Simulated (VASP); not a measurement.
# Ba4Te3 (Pm-3m) in VASP: further runs

Runs on Ba4Te3. Level: PBE. Tasks: relaxation of cell and atoms, single point.

All numbers are computed with VASP 6.6.1; they aren't measurements. Logs are shortened: lines on timing, memory, paths and dates and some standing lists are left out, and cuts for length are marked.

### Step 1. The cell of the first run

It takes space group Pm-3m (No. 221, cubic). The conventional cell has a = 6.247 Å, b = 6.247 Å, c = 6.247 Å, α = 90.00°, β = 90.00°, γ = 90.00°. Within 4.1 Å of Ba (site symmetry m-3m) lie 6 Ba at 3.12 Å. Within 4.1 Å of Ba (site symmetry 4/mmm) lie 2 Ba at 3.12 Å and 4 Te at 3.12 Å. Within 4.1 Å of Te (site symmetry 4/mmm) lie 4 Ba at 3.12 Å.

The cell was generated, and may not be a known phase.

### Step 2. Relaxation of cell and atoms, PBE

Input file INCAR:

```
SYSTEM = Ba4Te3
PREC     = Accurate       ! precision mode
ENCUT    = 600            ! plane-wave cutoff, eV
EDIFF    = 1E-6           ! SCF threshold, eV
ISMEAR   = 0              ! smearing method
SIGMA    = 0.1            ! smearing width, eV
LREAL    = .FALSE.        ! projectors in reciprocal space
LASPH    = .TRUE.         ! aspherical terms in the spheres
NELM     = 80             ! most SCF steps
ALGO     = Fast           ! electronic algorithm
ISIF     = 3              ! what is computed and relaxed
LWAVE    = .FALSE.        ! write WAVECAR
LCHARG   = .FALSE.        ! write CHGCAR
GGA      = PE             ! functional
IBRION   = 2              ! ionic algorithm
NSW      = 90             ! ionic steps
EDIFFG   = -0.04          ! ionic threshold
```

Input file KPOINTS:

```
regular mesh
0
G
  4 4 4
  0 0 0
```

Input file POSCAR:

```
Ba4Te3
1.0
    6.2471526800      0.0000000000      0.0000000000
    0.0000000000      6.2471526800      0.0000000000
    0.0000000000      0.0000000000      6.2471526800
Ba Te
4 3
Direct
    0.5000000000      0.5000000000      0.5000000000
    0.0000000000      0.5000000000      0.5000000000
    0.5000000000      0.0000000000      0.5000000000
    0.5000000000      0.5000000000      0.0000000000
    0.5000000000      0.0000000000      0.0000000000
    0.0000000000      0.5000000000      0.0000000000
    0.0000000000      0.0000000000      0.5000000000
```

Potentials or basis: VASP PAW PBE potentials, release 64 (Ba_sv, Te).

On the command line:

```sh
> cat potpaw_PBE.64/Ba_sv/POTCAR potpaw_PBE.64/Te/POTCAR > POTCAR
> mpirun -np 1 vasp_std > vasp.out
```

OUTCAR:

```text
SYSTEM = Ba4Te3
   PREC = Accurate
   ENCUT = 600
   EDIFF = 1E-6
   ISMEAR = 0
   LREAL = .FALSE.
   LASPH = .TRUE.
   NELM = 80
   ISIF = 3
   GGA = PE
   IBRION = 2
   NSW = 90
   EDIFFG = -0.04

 ion  position               nearest neighbor table
   1  0.500  0.500  0.500-   2 3.12   3 3.12   4 3.12   4 3.12   3 3.12   2 3.12
   2  0.000  0.500  0.500-   1 3.12   6 3.12   7 3.12   6 3.12   7 3.12   1 3.12   3 4.42   3 4.42
                             4 4.42   4 4.42   3 4.42   4 4.42   4 4.42   3 4.42
   3  0.500  0.000  0.500-   1 3.12   5 3.12   7 3.12   5 3.12   1 3.12   7 3.12   2 4.42   4 4.42
                             2 4.42   4 4.42   4 4.42   2 4.42   4 4.42   2 4.42
   4  0.500  0.500  0.000-   1 3.12   5 3.12   6 3.12   1 3.12   5 3.12   6 3.12   2 4.42   3 4.42
                             3 4.42   3 4.42   3 4.42   2 4.42   2 4.42   2 4.42
   5  0.500  0.000  0.000-   3 3.12   4 3.12   3 3.12   4 3.12
   6  0.000  0.500  0.000-   2 3.12   4 3.12   2 3.12   4 3.12
   7  0.000  0.000  0.500-   2 3.12   3 3.12   2 3.12   3 3.12

  LATTYP: Found a simple cubic cell.
 ALAT       =     6.2471526800

  Lattice vectors:

 A1 = (   6.2471526800,   0.0000000000,   0.0000000000)
 A2 = (   0.0000000000,   6.2471526800,   0.0000000000)
 A3 = (   0.0000000000,   0.0000000000,   6.2471526800)

Analysis of symmetry for initial positions (statically):
=====================================================================
 Subroutine PRICEL returns:
 Original cell was already a primitive cell.

 Routine SETGRP: Setting up the symmetry group for a
 simple cubic supercell.

 Subroutine GETGRP returns: Found 48 space group operations
 (whereof 48 operations were pure point group operations)
 out of a pool of 48 trial point group operations.

The static configuration has the point symmetry O_h .

Analysis of symmetry for dynamics (positions and initial velocities):
=====================================================================
 Subroutine PRICEL returns:
 Original cell was already a primitive cell.

 Routine SETGRP: Setting up the symmetry group for a
 simple cubic supercell.

 Subroutine GETGRP returns: Found 48 space group operations
 (whereof 48 operations were pure point group operations)
 out of a pool of 48 trial point group operations.

The dynamic configuration has the point symmetry O_h .

 Subroutine INISYM returns: Found 48 space group operations
 (whereof 48 operations are pure point group operations),
 and found     1 'primitive' translations

----------------------------------------------------------------------------------------

                                     Primitive cell

  volume of cell :     243.8071

  direct lattice vectors                    reciprocal lattice vectors
     6.247152680  0.000000000  0.000000000     0.160072925  0.000000000  0.000000000
[... 73 lines left out ...]
   ISTART =      0    job   : 0-new  1-cont  2-samecut
   ICHARG =      2    charge: 1-file 2-atom 10-const
   ISPIN  =      1    spin polarized calculation?
   LNONCOLLINEAR =      F non collinear calculations
   LSORBIT =      F    spin-orbit coupling
   LASPH  =      T    aspherical Exc in radial PAW
   ENCUT  =  600.0 eV  44.10 Ry    6.64 a.u.  12.48 12.48 12.48*2*pi/ulx,y,z
   NELM   =     80;   NELMIN=  2; NELMDL= -5     # of ELM steps
   EDIFF  = 0.1E-05   stopping-criterion for ELM
   LREAL  =      F    real-space projection
   EDIFFG = -.4E-01   stopping-criterion for IOM
   NSW    =     90    number of steps for IOM
   IBRION =      2    ionic relax: 0-MD 1-quasi-New 2-CG
   NFREE  =      1    steps in history (QN), initial steepest desc. (CG)
   ISIF   =      3    stress and relaxation
   ISYM   =      2    0-nonsym 1-usesym 2-fastsym
   POTIM  = 0.5000    time-step for ionic-motion
   TEBEG  =    0.0;   TEEND  =   0.0 temperature during run
   PSTRESS=    0.0 pullay stress
   NELECT =      58.0000    total number of electrons
   NUPDOWN=      -1.0000    fix difference up-down
   EMIN   =  10.00;   EMAX   =-10.00  energy-range for DOS
   EFERMI =   0.00;   METHOD = LEGACY
   ISMEAR =     0;   SIGMA  =   0.10  broadening in eV -4-tet -1-fermi 0-gaus
   EFERMI_NEDOS =   21; number of points for ismear=-14 and -15
   IALGO  =     68    algorithm
   IMIX   =      4    mixing-type and parameters
     AMIX     =   0.40;   BMIX     =  1.00
     AMIX_MAG =   1.60;   BMIX_MAG =  1.00
  volume/ion in A,a.u.               =      34.83       235.04
  Fermi-wavevector in a.u.,A,eV,Ry     =   1.014383  1.916906 14.000031  1.028973
  Thomas-Fermi vector in A             =   2.147608
   LORBIT       =      0    0 simple, 1 ext, 2 COOP (PROOUT), +10 PAW based schemes
   GGA     = PE    functional components
   LHFCALC =     F    Hartree Fock is set to
   AEXX    =    0.0000 exact exchange contribution
   IVDW    =     0    specifies the selected vdW correction
   LEPSILON=     F    determine dielectric tensor
   LRPA    =     F    only Hartree local field effects (RPA)
 conjugate gradient relaxation of ions
 non-spin polarized calculation
 RMM-DIIS sequential band-by-band and
 Gauss-broadening in eV      SIGMA  =   0.10
  energy-cutoff  :      600.00
  volume of cell :      243.81
 maximum number of plane-waves:      8217
 NGX is ok and might be reduce to    50
   NGX = 25   NGY = 25   NGZ = 25

--------------------------------------- Ionic step        1  -------------------------------------------

 number of electron      58.0000002 magnetization

 Free energy of the ion-electron system (eV)
  ---------------------------------------------------
  ext. energy  EPLUGINS =         0.00000000
  ---------------------------------------------------
  free energy    TOTEN  =       -17.12849928 eV

  energy without entropy =      -17.06031879  energy(sigma->0) =      -17.09440903

 E-fermi :   4.0875     XC(G=0):  -9.1364

 val. band max:        4.0746287056   @ k =   0.2500   0.0000   0.0000
 cond. band min:       4.1104109990   @ k =   0.5000   0.5000   0.2500
 fundamental gap:      0.0357822934
 Fermi energy:         4.0875437865

 k-point     1 :       0.0000    0.0000    0.0000
  band No.  band energies     occupation
      1     -25.4831      2.00000
      2     -23.4454      2.00000
      3     -23.4454      2.00000
      4     -23.3382      2.00000
      5     -11.8553      2.00000
      6     -11.8553      2.00000
[... 440 lines left out ...]
--------------------------------------- Ionic step        3  -------------------------------------------

 number of electron      57.9999994 magnetization

 Free energy of the ion-electron system (eV)
  ---------------------------------------------------
  ext. energy  EPLUGINS =         0.00000000
  ---------------------------------------------------
  free energy    TOTEN  =       -20.35410666 eV

  energy without entropy =      -20.29959005  energy(sigma->0) =      -20.32684836

 E-fermi :   1.8296     XC(G=0):  -7.6594

 val. band max:        1.8005889360   @ k =   0.5000   0.5000   0.5000
 cond. band min:       1.8373886927   @ k =   0.2500   0.2500   0.2500
 fundamental gap:      0.0367997568
 Fermi energy:         1.8296493637

 k-point     1 :       0.0000    0.0000    0.0000
  band No.  band energies     occupation
      1     -27.7071      2.00000
      2     -26.3552      2.00000
      3     -26.3552      2.00000
      4     -26.3408      2.00000
      5     -13.3937      2.00000
      6     -13.3937      2.00000
[... 393 lines left out ...]
  FREE ENERGIE OF THE ION-ELECTRON SYSTEM (eV)
  ---------------------------------------------------
  free  energy   TOTEN  =       -20.3541066645 eV

  energy  without entropy=      -20.2995900497  energy(sigma->0) =      -20.32684836

 reached required accuracy - stopping structural energy minimisation
```

CONTCAR:

```text
Ba4Te3
   1.00000000000000
     7.0588854956823353   -0.0000000000000000    0.0000000000000000
     0.0000000000000000    7.0588854956823353    0.0000000000000000
    -0.0000000000000000   -0.0000000000000000    7.0588854956823353
  Ba              Te
     4     3
Direct
     0.5000000000000000    0.5000000000000000    0.5000000000000000
     0.0000000000000000    0.5000000000000000    0.5000000000000000
     0.5000000000000000    0.0000000000000000    0.5000000000000000
     0.5000000000000000    0.5000000000000000    0.0000000000000000
     0.5000000000000000    0.0000000000000000    0.0000000000000000
     0.0000000000000000    0.5000000000000000    0.0000000000000000
     0.0000000000000000    0.0000000000000000    0.5000000000000000

  0.00000000E+00  0.00000000E+00  0.00000000E+00
  0.00000000E+00  0.00000000E+00  0.00000000E+00
  0.00000000E+00  0.00000000E+00  0.00000000E+00
  0.00000000E+00  0.00000000E+00  0.00000000E+00
  0.00000000E+00  0.00000000E+00  0.00000000E+00
  0.00000000E+00  0.00000000E+00  0.00000000E+00
  0.00000000E+00  0.00000000E+00  0.00000000E+00
```

It took 10 min on 1 thread of Oxide Virtual Turin-like, shared host; peak memory 0.38 GiB.

Results:

```
Free energy                           : -20.3541 eV
Relaxed volume                        : 50.25 Å³/atom
Relaxed cell                          : a = 7.059 Å, b = 7.059 Å, c = 7.059 Å, α = 90.00°, β = 90.00°, γ = 90.00°
Space group after relaxing (to 0.1 Å) : Pm-3m (No. 221)
Energy gained by relaxing             : 460.8 meV/atom
Ionic steps                           : 3
Pressure after relaxing               : 0.0 GPa
```

The path:
```
step  energy change (eV)  largest force (eV/Å)  pressure (GPa)  volume (Å³)
   1              0.0000                0.0000           13.20       243.81
   2             -3.2198                0.0000           -0.26       359.74
   3             -3.2256                0.0000            0.05       351.73
```

Final structure:
```xyz
7
Lattice="7.0589 0.0000 0.0000 0.0000 7.0589 0.0000 0.0000 0.0000 7.0589" Properties=species:S:1:pos:R:3 pbc="T T T"
Ba    3.5294    3.5294    3.5294
Ba    0.0000    3.5294    3.5294
Ba    3.5294    0.0000    3.5294
Ba    3.5294    3.5294    0.0000
Te    3.5294    0.0000    0.0000
Te    0.0000    3.5294    0.0000
Te    0.0000    0.0000    3.5294
```

Caveat: the volume moved by over 15 % at a fixed basis, so the end points are rough; the highest band isn't always empty, so the run may have too few bands; spin-orbit coupling is left out, which moves the levels of the heavy elements.

### Step 3. Single point, PBE

This run uses another cell than the first one, of 49.19 Å³/atom.

Input file INCAR:

```
SYSTEM = Ba4Te3
PREC = Accurate
ENCUT = 520
EDIFF = 1E-7
ISMEAR = 0
SIGMA = 0.1
LREAL = .False.
LASPH = .True.
NELM = 60
ALGO = Fast
ISIF = 2
LWAVE = .False.
LCHARG = .True.
GGA = PE
LELF = .True.
LVHAR = .True.
NBANDS = 38
```

Input file KPOINTS:

```
Automatic mesh
0
Gamma
  6 6 6
  0 0 0
```

Changes to POSCAR since step 2:

```diff
@@ -2,5 +2,5 @@
 1.0
-    6.2471526800      0.0000000000      0.0000000000
-    0.0000000000      6.2471526800      0.0000000000
-    0.0000000000      0.0000000000      6.2471526800
+    7.0090362633      0.0000000000      0.0000000000
+    0.0000000000      7.0090362633      0.0000000000
+    0.0000000000      0.0000000000      7.0090362633
 Ba Te
```

Potentials or basis: VASP PAW PBE potentials, release 64 (Ba_sv, Te).

On the command line:

```sh
> cat potpaw_PBE.64/Ba_sv/POTCAR potpaw_PBE.64/Te/POTCAR > POTCAR
> mpirun -np 1 vasp_std > vasp.out
```

Wall time 15 min (1 thread of Oxide Virtual Turin-like, shared host); peak memory 0.5 GiB.

It converged, with:

- Free energy: -20.3522 eV
- Pressure: 0.3 GPa
- Band gap on the k mesh: zero (bands 29 and 30 overlap by 1.54 eV)

Levels at points of the mesh, in eV from the Fermi level:
```csv
k point,band 25,band 26,band 27,band 28,band 29,band 30,band 31,band 32,band 33,band 34
"(0.00, 0.00, 0.00)",-0.72,-0.72,-0.51,-0.51,-0.51,-0.12,-0.12,-0.12,-0.08,-0.08
"(0.50, 0.00, 0.00)",-0.91,-0.52,-0.46,-0.42,-0.39,-0.39,-0.03,0.96,0.96,1.76
"(0.50, 0.50, 0.00)",-1.25,-1.21,-0.79,-0.16,0.12,0.99,0.99,1.23,1.28,1.86
"(0.50, 0.50, 0.50)",-1.61,-1.61,-0.01,-0.01,1.15,1.15,1.15,1.16,1.76,1.76
```

Caveat: spin-orbit coupling is left out, which moves the levels of the heavy elements.

Checking the settings:

The output of one of the VASP runs behind these results (Ba4Te3, PBE, 4×4×4 mesh) holds a warning:

```
Your highest band is occupied at some k-points! Unless you are
performing a calculation for an insulator or semiconductor, without
unoccupied bands, you have included TOO FEW BANDS!! Please increase
the parameter NBANDS in file INCAR to ensure that the highest band
is unoccupied at all k-points. It is always recommended to include
a few unoccupied bands to accelerate the convergence of
molecular-dynamics runs (even for insulators or semiconductors),
since the presence of unoccupied bands improves wavefunction
prediction and helps to suppress 'band-crossings'.
```

With 34 bands the highest one wasn't always empty. A run without an empty band can't tell whether further states should be occupied, and if they should, its results are off.

The run was repeated with this line in the INCAR, all else as before:

```
NBANDS = 48
```

The warning no longer appears.

|  | first run | second run |
| --- | --- | --- |
| energy per atom, σ → 0 (eV) | -2.9038 | -2.9038 |
| relaxed volume per atom (Å³) | 50.25 | 50.25 |
| relaxed length of the first cell vector (Å) | 7.059 | 7.059 |

Here the values hardly move, which could only be known by checking.

Both runs used VASP 6.6.1, the later one in a build with local bug fixes. The second took 5.6 min on one core of an Intel Xeon 6975P-C, on a shared host.
